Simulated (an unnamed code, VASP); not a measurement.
**AgPt2 (Pt-Ag-Pt stack, (111) layers) in two plane-wave programs**

One calculation is typed for both programs; each brings its own data sets. How far apart do they land? Of the first pair: The structure shown is the start of the unnamed-code relaxation below; VASP solves that cell, so the two are compared at the walk's first step.

Calculated with the unnamed code; plane waves, with VASP 6.6.1 beside it; LDA.

## 1. Set-up

The cell holds 3 atoms: 2 Pt and 1 Ag. Cell: a = 2.892 Å, b = 2.892 Å, c = 33.245 Å, α = 90.0°, β = 90.0°, γ = 120.0°. It derives from AgPt2. Vacuum lies along c. The height across the vacuum is the one that the program set for its solve, not the one typed.

## 2. The unnamed code: relaxation, LDA

The unnamed code runs on its default PAW (the set named soft_2) files.

The two programs are compared at the cell with which this relaxation starts, whose forces are those of its first step.

File input.yaml:

```yaml
crystal:
  lattice:
    - [2.89207, 0.0, 0.0]
    - [-1.44603, 2.5046, 0.0]
    - [0.0, 0.0, 15.72273]
  atoms:
    - { symbol: Pt, position: [0.0, 0.0, 0.34981213] }
    - { symbol: Ag, position: [0.33333333, 0.66666667, 0.5] }
    - { symbol: Pt, position: [0.66666667, 0.33333333, 0.65018787] }
  periodic: [true, true, false]
kpoints:
  mp_grid: { grid: [9, 9, 1] }
hamiltonian:
  xc: lda
scf:
  occupations: { method: gaussian, width: 0.1 }
output:
  forces: true
  stress: true
  eigenvalues: true
relax:
  adjacent_minimum: "off"
  f_tol: 0.05
  max_steps: 80
  cell: { stress_2d_tol: 0.02 }
```

Command:

```console
dft run input.yaml --threads 4 --pin off --max-ram 16384MiB --backend cpu --events-out ev --progress --plain --runs-dir out
```

Some long numbers in the logs are rounded to 6 decimals here.

Output:

```text
Warning: crystal.periodic: the lattice vector that does not repeat stood 0.000° off the slab's normal, 15.723 Å along it as the deck builds it. The run solves the slab on a vector along the normal, 33.245 Å long, with every atom where it was (on the deck's vector they left 11.00 Å outside them, and the widest stretch free of ions among them is 2.36 Å). A fractional position that the run reports is one of the run's ce [...]
The last accepted step is kept in <dir> (removed where the run ends without a failure and the disk answers)
crystal.periodic: the lattice vector that does not repeat stood 0.000° off the slab's normal, 15.723 Å along it as the deck builds it. The run solves the slab on a vector along the normal, 33.245 Å long, with every atom where it was (on the deck's vector they left 11.00 Å outside them, and the widest stretch free of ions among them is 2.36 Å). A fractional position that the run reports is one of the run's cell, which [...]
Engine: dft, aarch64-unknown-linux-gnu
Pseudopotentials: kind: paw
Pseudopotential: Pt, paw, valence charge 18, recommended cutoff 420 eV (normal), Pt.paw
Pseudopotential: Ag, paw, valence charge 19, recommended cutoff 420 eV (normal), Ag.paw
Functional definition: SPW92
  exchange = slater_x
  correlation = pw_c
Crystal: 3 atoms, lattice volume = 240.813 Å³
Basis set: ecut = 420 eV, 4707 PW (Γ)
Bands: 33, of which v1, the nominal top of the filled ones, is band 28 counted from 1 (27 counted from 0)
Symmetry: 12 space group operations
Space group: P-3m1 (ITA 164), of the structure as read, at distance tolerance 6.2e-5 Å
k-points: 12 of 81
Non-local potential: Pt, projectors of the file, l = 0: 3, l = 1: 2, l = 2: 2, l = 3: 1
Non-local potential: Ag, projectors of the file, l = 0: 3, l = 1: 2, l = 2: 2, l = 3: 1
PAW form: soft (Blöchl's): semilocal exchange-correlation on the pseudo side does not see the compensation charge
PAW frozen core: Pt, regenerated for the run's functional, and the local potential with it (the file was generated under x = pbe(κ = 0.804, μ = 0.219515), c = pbe(β = 0.066725))
PAW frozen core: Ag, regenerated for the run's functional, and the local potential with it (the file was generated under x = pbe(κ = 0.804, μ = 0.219515), c = pbe(β = 0.066725))
PAW one-centre angular grid: Pt, 590 points (default); XC on 64 Gauss nodes
PAW one-centre angular grid: Ag, 590 points (default); XC on 64 Gauss nodes
Initial density: superposition of atomic densities (neutral atoms: chi_scale 0, normalization atom), corrected by the library's trained network
Initial wavefunctions: pseudopotential atomic-orbital guess
Functional: x = slater, c = lda
SCF iter   1: F=—  HF=-31945.987243 eV  |F-HF|=—  |Δ(HF+E_count)|=         —  Δρ=7.20e-3  dr2=1.20e-1  ethr=1.77e-3  ⟨swp⟩=14.0  Hψ=2832  notcnv=0
[...]
SCF 4 converged in 6 iterations: F = -31946.972509 eV  dr2 = 7.86e-8
relax step   4: F+E_penalty+E_count = -31946.97250900 eV  Δ(F+E_penalty+E_count) = -4.266e-2 eV  max|allowed force component| = 8.192e-3 eV/Å  Δτ_max = 0.0160 Å  P = -1.519 N/m  Ω = 205.707 Å³  energy of the carried Pulay correction = +1.659e-3 eV  fix = [c, alpha, beta]  reactions: c -0.000 N/m  (6 SCF iters, dr2 threshold 3.00e-7 eV, accepted)
[...]
relax step   5: F+E_penalty+E_count = -31946.97459162 eV  Δ(F+E_penalty+E_count) = -2.083e-3 eV  max|allowed force component| = 1.169e-3 eV/Å  Δτ_max = 0.0075 Å  P = -0.052 N/m  Ω = 204.388 Å³  energy of the carried Pulay correction = +1.727e-3 eV  fix = [c, alpha, beta]  reactions: c -0.000 N/m  (5 SCF iters, dr2 threshold 3.00e-7 eV, accepted)
[...]
relax step   6: F+E_penalty+E_count = -31946.97459572 eV  Δ(F+E_penalty+E_count) = -4.103e-6 eV  max|allowed force component| = 8.813e-5 eV/Å  Δτ_max = 0.0000 Å  P = +0.001 N/m  Ω = 204.348 Å³  energy of the carried Pulay correction = +1.729e-3 eV  fix = [c, alpha, beta]  reactions: c +0.000 N/m  (4 SCF iters, dr2 threshold 3.14e-9 eV, accepted)
[...]
relax step   7: F+E_penalty+E_count = -31946.97240139 eV  Δ(F+E_penalty+E_count) = +2.194e-3 eV  max|allowed force component| = 1.849e-4 eV/Å  Δτ_max = 0.0000 Å  P = +0.005 N/m  Ω = 204.348 Å³  fix = [c, alpha, beta]  reactions: c +0.000 N/m  stress off target by 4.57e-3 N/m on what of the cell is left free  SCF on the basis re-selected at this cell (its energy is not comparable with the rows above)  (8 SCF iters)
basis re-selected at this cell: Δ(F+E_penalty+E_count) = +2.194e-3 eV, ΔP = +0.003 N/m vs the last step (what re-selecting the basis moved, of the pressure what is left beyond the Pulay correction that the steps carried, after the strain that the cell walked since its last selection, with what the two solves' SCF thresholds leave and, on support functions, any second-order correction that the steps lacked; it is no measure of the basis error at this ecutwfc). The dense FFT grid was sized anew with the basis: this SCF ran on 18×18×225 points, the steps before it on 20×20×225, so part of this shift can come from that change (see relax.cell in the input reference). [rest of the remark cut]
SCF converged after 8 iterations
Free energy (F): -31946.972401 eV
Harris-Foulkes:  -31946.972401 eV  (|F-HF|=1.09e-10)
Internal energy: -31946.941661 eV  (E = F + TS)
E sigma→0 (E₀):  -31946.957031 eV
Entropy (-TS):   -0.030740 eV (-10.247 meV/atom)
Fermi energy:    -6.332523 eV
--- Per-component energies (eV) ---
  E_band       = -1974.814862
  E_kinetic    = 1806.580207
  E_local      = -274068.210848  (includes V_loc(G=0)·N_el)
  E_nonlocal   = 501.245209
  E_hartree    = 135815.238600
  E_xc         = -704.510448
  E_vxc        = -840.138935  (∫ρ·V_xc dr)
  E_paw        = -22126.519161  (= ΣΔE_a)
  E_vpaw       = -1004.768325  (= ΣTr[D̂ρ^β])
  E_aug_tail   = 0.000605  (compensation charges beyond the density's cutoff)
  E_ewald      = 126827.581629
  E_core_change = 1.652546  (= ΣΔE_core)
  E_smearing   = -0.030740  (= −TS)
  E_closure    = -0.000000  (closes the sum)
  Σ components = -31946.972401   (vs F -31946.972401, Δ=0.00e0)
--- Forces (eV/Å), atoms counted from 1 ---
  atom   1  Pt    -0.00000000    -0.00000000    -0.00018490
  atom   2  Ag    -0.00000000     0.00000000     0.00000000
  atom   3  Pt     0.00000000     0.00000000     0.00018490
  max |Σ_I F_I| component: 6.94e-18 eV/Å
--- 2D stress c σ (N/m, compression-positive) ---
        0.004566      -0.000000      -0.000000
       -0.000000       0.004566       0.000000
       -0.000000       0.000000       0.000000
  P = ½ c Tr σ = 0.0046 N/m
--- Band table (eV; the first three rows and the last of 12) ---
  k-point 0: bands = [... 24 lower, -8.8223, -7.0676, -6.3499, -6.3499, -6.2112, -6.2112, -5.6935, -0.4270, ... 1 higher]
  k-point 1: bands = [... 24 lower, -8.5812, -7.7068, -7.4566, -6.4379, -6.2921, -5.7069, -4.1709, -0.1524, ... 1 higher]
  k-point 2: bands = [... 24 lower, -7.8174, -7.7557, -7.7327, -6.6714, -6.4740, -4.8590, -2.2242, 0.6622, ... 1 higher]
  k-point 11: bands = [... 24 lower, -7.8689, -6.8927, -6.8927, -0.5851, -0.5851, 0.6316, 1.4612, 1.4612, ... 1 higher]
--- Relaxed structure (6 steps of the walk, 6 accepted, 1 SCFs on fresh bases) ---
  F+E_penalty+E_count = -31946.97240139 eV   max|allowed force component| = 1.849e-4 eV/Å   (the final SCF, on the basis selected at the relaxed cell)
  cell:  # Å, volume = 204.3481 Å³
    - [2.664121, -2.6592243777603875e-6, 0]
    - [-1.332058, 2.307197, 0]
    - [0, 0, 33.245453]
  atoms:
    - { symbol: Pt, position: [1.5319732676870367e-19, -1.5319679705382715e-19, 0.164812] }
    - { symbol: Ag, position: [0.333333, 0.666667, 0.236464] }
    - { symbol: Pt, position: [0.666667, 0.333333, 0.308116] }
```

Elapsed: 10 s, on 4 threads of Arm Neoverse V2, shared host; peak memory 0.56 GiB.

## 3. VASP: single point, LDA, start cell, pair 1

The same cell, functional (in two slightly different forms), mesh and smearing now go to VASP, with its own data sets.

Lines of VASP's logs that name or quote its potential files are left out.

File INCAR:

```
SYSTEM = AgPt2
PREC = Accurate
ENCUT = 400
EDIFF = 1E-06
NELM = 120
ISMEAR = 0
SIGMA = 0.1
LREAL = .FALSE.
ALGO = Normal
GGA = CA
NBANDS = 21
LASPH = .TRUE.
LORBIT = 11
LWAVE = .FALSE.
LCHARG = .FALSE.
ISIF = 2
LDIPOL = .TRUE.
IDIPOL = 3
DIPOL = 0.5 0.5 0.236
LVHAR = .TRUE.
GGA_COMPAT = .FALSE.
NELMDL = -8
KPAR = 2
```

File POSCAR:

```
AgPt2
1.0
    2.8920660000     -0.0000030000      0.0000000000
   -1.4460310000      2.5046040000      0.0000000000
    0.0000000000      0.0000000000     33.2454530000
Pt Ag
2 1
Direct
    0.0000000000      0.0000000000      0.1654362177
    0.6666667819      0.3333333333      0.3074925163
    0.3333335638      0.6666666667      0.2364643670
```

File KPOINTS:

```
Automatic mesh
0
Gamma
9 9 1
0 0 0
```

The projector-augmented-wave data sets are Pt and Ag (LDA family, release 64).

Command:

```console
mpirun -np 2 vasp_std
```

Output:

```text
[banner, memory and clock lines left out]
running    2 mpi-ranks, on    1 nodes
 distrk:  each k-point on    1 cores,    2 groups
 distr:  one band on    1 cores,    1 groups

 POSCAR found type information on POSCAR PtAg
 POSCAR found :  2 types and       3 ions
 LDA part: xc-table for (Slater(with rela. corr.)+CA(PZ))
 , standard interpolation
 POSCAR, INCAR and KPOINTS ok, starting setup
 FFT: planning ... GRIDC
 FFT: planning ... GRID_SOFT
 FFT: planning ... GRID
 WAVECAR not read
 entering main loop
       N       E                     dE             d eps       ncg     rms          rms(c)
DAV:   1     0.184240949065E+03    0.18424E+03   -0.10155E+04   520   0.914E+02
DAV:   2    -0.747060253558E+01   -0.19171E+03   -0.18429E+03   745   0.205E+02
DAV:   3    -0.175746683451E+02   -0.10104E+02   -0.95802E+01   584   0.514E+01
DAV:   4    -0.177349525646E+02   -0.16028E+00   -0.15874E+00   617   0.695E+00
DAV:   5    -0.177386832810E+02   -0.37307E-02   -0.37278E-02   627   0.102E+00
DAV:   6    -0.177388300949E+02   -0.14681E-03   -0.14681E-03   725   0.183E-01
DAV:   7    -0.177388349575E+02   -0.48625E-05   -0.48624E-05   603   0.268E-02
DAV:   8    -0.177388352754E+02   -0.31790E-06   -0.31776E-06   536   0.565E-03    0.110E+01
DAV:   9    -0.167242059345E+02    0.10146E+01   -0.30443E+00   579   0.139E+01    0.613E+00
DAV:  10    -0.166675001228E+02    0.56706E-01   -0.14391E-01   554   0.472E+00    0.303E+00
DAV:  11    -0.166645888115E+02    0.29113E-02   -0.10470E-01   562   0.421E+00    0.100E+00
DAV:  12    -0.166565318130E+02    0.80570E-02   -0.22734E-02   562   0.229E+00    0.188E-01
DAV:  13    -0.166564560093E+02    0.75804E-04   -0.16101E-03   618   0.265E-01    0.107E-01
DAV:  14    -0.166564494181E+02    0.65912E-05   -0.10069E-04   608   0.695E-02    0.544E-02
DAV:  15    -0.166564398245E+02    0.95936E-05   -0.76105E-05   575   0.118E-01    0.951E-03
DAV:  16    -0.166564513745E+02   -0.11550E-04   -0.52905E-06   559   0.231E-02    0.416E-03
DAV:  17    -0.166564613261E+02   -0.99516E-05   -0.11587E-06   395   0.531E-03    0.191E-03
DAV:  18    -0.166564783057E+02   -0.16980E-04   -0.17209E-06   425   0.540E-03    0.107E-03
DAV:  19    -0.166564866768E+02   -0.83711E-05   -0.66719E-07   402   0.338E-03    0.127E-03
DAV:  20    -0.166564939366E+02   -0.72598E-05   -0.35205E-07   364   0.256E-03    0.778E-04
DAV:  21    -0.166564952388E+02   -0.13022E-05   -0.35792E-08   372   0.124E-03    0.562E-04
DAV:  22    -0.166564969347E+02   -0.16959E-05   -0.58744E-08   335   0.819E-04    0.127E-04
DAV:  23    -0.166564973365E+02   -0.40179E-06   -0.12273E-08   352   0.436E-04
   1 F= -.16656497E+02 E0= -.16638057E+02  d E =-.368816E-01
```

Hardware: 2 MPI ranks of Intel Xeon Platinum 8375C at 2.90GHz (Ice Lake), shared host.

OUTCAR, selected parts (step 3):

```text
ion  position               nearest neighbor table
   1  0.000  0.000  0.165-   3 2.89   3 2.89   3 2.89
   2  0.667  0.333  0.307-   3 2.89   3 2.89   3 2.89
   3  0.333  0.667  0.236-   1 2.89   2 2.89   2 2.89   1 2.89   2 2.89   1 2.89

  LATTYP: Found a hexagonal cell.
 ALAT       =     2.8920660000
 C/A-ratio  =    11.4953991368

 Subroutine GETGRP returns: Found 12 space group operations
 (whereof  6 operations were pure point group operations)

The static configuration has the point symmetry C_3v.
 The point group associated with its full space group is D_3d.

 Found     12 irreducible k-points:

   k-points           NKPTS =     12   k-points in BZ     NKDIM =     12   number of bands    NBANDS=     21

   dimension x,y,z NGX =    20 NGY =   20 NGZ =  224
   dimension x,y,z NGXF=    40 NGYF=   40 NGZF=  448

   ENCUT  =  400.0 eV  29.40 Ry    5.42 a.u.   4.72  4.72 54.21*2*pi/ulx,y,z

   NELECT =      31.0000    total number of electrons

 k-points in reciprocal lattice and weights: Automatic mesh
   0.00000000  0.00000000  0.00000000       0.012
   0.11111111 -0.00000000  0.00000000       0.074
   0.22222222  0.00000000  0.00000000       0.074
   0.33333333 -0.00000000  0.00000000       0.074
   0.44444444  0.00000000  0.00000000       0.074
   0.11111111  0.11111111  0.00000000       0.074
   0.22222222  0.11111111  0.00000000       0.148
   0.33333333  0.11111111  0.00000000       0.148
   0.44444444  0.11111111  0.00000000       0.074
   0.22222222  0.22222222  0.00000000       0.074
   0.33333333  0.22222222  0.00000000       0.148
   0.33333333  0.33333333  0.00000000       0.025

 dipolmoment           0.000000      0.000000     -0.000000 electrons x Angstroem

 average (electrostatic) potential at core
       1 -76.2932       2 -76.2932       3 -81.6527

 E-fermi :  -3.4064

 k-point     1 :       0.0000    0.0000    0.0000
  band No.  band energies     occupation
    ...
     12      -5.2186      2.00000
     13      -5.2186      2.00000
     14      -3.5018      1.82293
     15      -3.5018      1.82293
     16      -3.4132      1.07660
     17      -3.3172      0.20745
     18      -3.3172      0.20744
     19      -1.8185      0.00000
     20       2.6975      0.00000
     21       2.9822      0.00000

 k-point     2 :       0.1111   -0.0000    0.0000
  band No.  band energies     occupation
    ...
     13      -5.0028      2.00000
     14      -4.2192      2.00000
     15      -4.0081      2.00000
     16      -3.5520      1.96052
     17      -3.3637      0.54579
     18      -2.5757      0.00000
     19      -0.8231      0.00000
     20       2.9419      0.00000
     21       3.2875      0.00000

 k-point     3 :       0.2222    0.0000    0.0000
  band No.  band energies     occupation
    ...
     13      -4.4825      2.00000
     14      -4.3886      2.00000
     15      -4.2344      2.00000
     16      -3.6946      1.99995
     17      -3.4624      1.57167
     18      -1.6696      0.00000
     19       0.8522      0.00000
     20       3.6638      0.00000
     21       4.1963      0.00000

  Total      -10.7014898    -10.7014887     -3.3734197      0.0000026     -0.0000000      0.0000000
  in kB      -71.1992732    -71.1992660    -22.4440743      0.0000170     -0.0000000      0.0000000
  external PRESSURE =     -54.9475379 kB  Pullay stress =       0.0000000 kB

  energy-cutoff  :      400.00
  volume of cell :      240.81
      direct lattice vectors                 reciprocal lattice vectors
     2.892066000 -0.000003000  0.000000000     0.345773782  0.199632200  0.000000000
    -1.446031000  2.504604000  0.000000000     0.000000414  0.399264953  0.000000000
     0.000000000  0.000000000 33.245453000     0.000000000  0.000000000  0.030079301

 POSITION                                       TOTAL-FORCE (eV/Angst)
 -----------------------------------------------------------------------------------
      0.00000      0.00000      5.50000         0.000000      0.000000      0.698191
      1.44603      0.83487     10.22273        -0.000000     -0.000000     -0.698191
      0.00000      1.66974      7.86136         0.000000      0.000000      0.000000
 -----------------------------------------------------------------------------------
    total drift:                               -0.000270      0.000000     -0.000198

  FREE ENERGIE OF THE ION-ELECTRON SYSTEM (eV)
  ---------------------------------------------------
  free  energy   TOTEN  =       -16.6564973365 eV

  energy  without entropy=      -16.6196157464  energy(sigma->0) =      -16.63805654

 vacuum level on the upper side and lower side of the slab         3.060         3.060

 total charge
# of ion       s       p       d       tot
------------------------------------------
    1        0.604   0.324   7.986   8.914
    2        0.604   0.324   7.986   8.914
    3        0.373   0.306   9.170   9.849
--------------------------------------------------
tot          1.582   0.953  25.142  27.677

[... 3 further parts left out ...]
```

The run ends at a pressure of -5.49 GPa, with forces up to 0.70 eV/Å.

## 4. Differences

Known differences besides the potentials themselves: the two LDA forms differ slightly; the unnamed code cuts the interaction across the vacuum, VASP repeats the sheet with a dipole correction (LDIPOL); the data sets hold 55 valence electrons in the unnamed code (on its default PAW (the set named soft_2) files) and 31 in VASP; the cutoff is 420 eV in the unnamed code and 400 eV in VASP; VASP's log shows a relativistic correction to its local exchange, the unnamed code's none. Total energies have different zeros and are not compared.

Forces (eV/Å; atoms numbered as in POSCAR):

```
atom       unnamed x, y, z          VASP x, y, z
 Pt1   0.000, 0.000, 0.703   0.000, 0.000, 0.698
 Pt2  0.000, 0.000, -0.703  0.000, 0.000, -0.698
 Ag3   0.000, 0.000, 0.000   0.000, 0.000, 0.000
```

The forces differ by 2.4 meV/Å r.m.s., which is 0.7 % of the r.m.s. force of 0.329 eV/Å (both taken over all components). Where the cell holds vacuum, a pressure given here is an average over it and none of the material.

## 5. The unnamed code: relaxation, LDA

This run makes the geometry at which the two programs are then compared.

The structure compared here is the end of the unnamed-code relaxation.

This is the run of step 2 again, met here at its other cell.

## 6. VASP: single point, LDA, relaxed cell, pair 2

The same cell, functional (in two slightly different forms), mesh and smearing now go to VASP, with its own data sets.

INCAR is that of step 3.

File POSCAR:

```
AgPt2
1.0
    2.6641205893     -0.0000026592      0.0000000000
   -1.3320579917      2.3071974387      0.0000000000
    0.0000000000      0.0000000000     33.2454533171
Pt Ag
2 1
Direct
    0.0000000000      0.0000000000      0.1648124741
    0.6666666667      0.3333333333      0.3081162554
    0.3333333333      0.6666666667      0.2364643648
```

KPOINTS is that of step 3.

Command:

```console
mpirun -np 2 vasp_std
```

Output:

```text
[... set-up lines as in an earlier step ...]
 entering main loop
       N       E                     dE             d eps       ncg     rms          rms(c)
DAV:   1     0.185588465765E+03    0.18559E+03   -0.10800E+04   530   0.938E+02
DAV:   2    -0.104552799437E+02   -0.19604E+03   -0.18939E+03   742   0.219E+02
DAV:   3    -0.186777229093E+02   -0.82224E+01   -0.79150E+01   574   0.489E+01
DAV:   4    -0.187950775679E+02   -0.11735E+00   -0.11716E+00   657   0.629E+00
[...]
DAV:  20    -0.176405056897E+02   -0.25303E-05   -0.69718E-08   335   0.855E-04    0.335E-04
DAV:  21    -0.176405075033E+02   -0.18135E-05   -0.98483E-08   348   0.824E-04    0.195E-04
DAV:  22    -0.176405080004E+02   -0.49709E-06   -0.95212E-09   347   0.380E-04
   1 F= -.17640508E+02 E0= -.17625087E+02  d E =-.308411E-01
```

From OUTCAR (step 6):

```text
  Total        0.1239990      0.1239990     -0.0109590      0.0000000     -0.0000000     -0.0000000
  in kB        0.9722053      0.9722053     -0.0859232      0.0000000     -0.0000000     -0.0000000
  external PRESSURE =       0.6194958 kB  Pullay stress =       0.0000000 kB

 POSITION                                       TOTAL-FORCE (eV/Angst)
 -----------------------------------------------------------------------------------
      0.00000      0.00000      5.47927         0.000000     -0.000000     -0.013029
      1.33206      0.76906     10.24346        -0.000000      0.000000      0.013029
      0.00000      1.53813      7.86137         0.000000      0.000000      0.000000
 -----------------------------------------------------------------------------------
    total drift:                                0.000000      0.000000      0.000033

  FREE ENERGIE OF THE ION-ELECTRON SYSTEM (eV)
  ---------------------------------------------------
  free  energy   TOTEN  =       -17.6405080004 eV

  energy  without entropy=      -17.6096668847  energy(sigma->0) =      -17.62508744

[... 1 part as in an earlier step ...]

[... 2 further parts left out ...]
[key lines of the parts left out:]
E-fermi :  -2.7090
```

The run ends at a pressure of 0.06 GPa, with forces up to 0.013 eV/Å.

(Continued in part 2 of 2.)

[Lines on the potential files, build, host, timing and source positions are cut from VASP's logs without a mark.]

[Logs are printed without paths, hosts, clocks, repeated set-up lines and the standing remarks that a program may print on its own settings, such as how far it seeks lower states.]

[Hosts, paths, dates, database ids (printed as entryN), source tags and the programs' standing remarks are cut or masked in the printed files.]
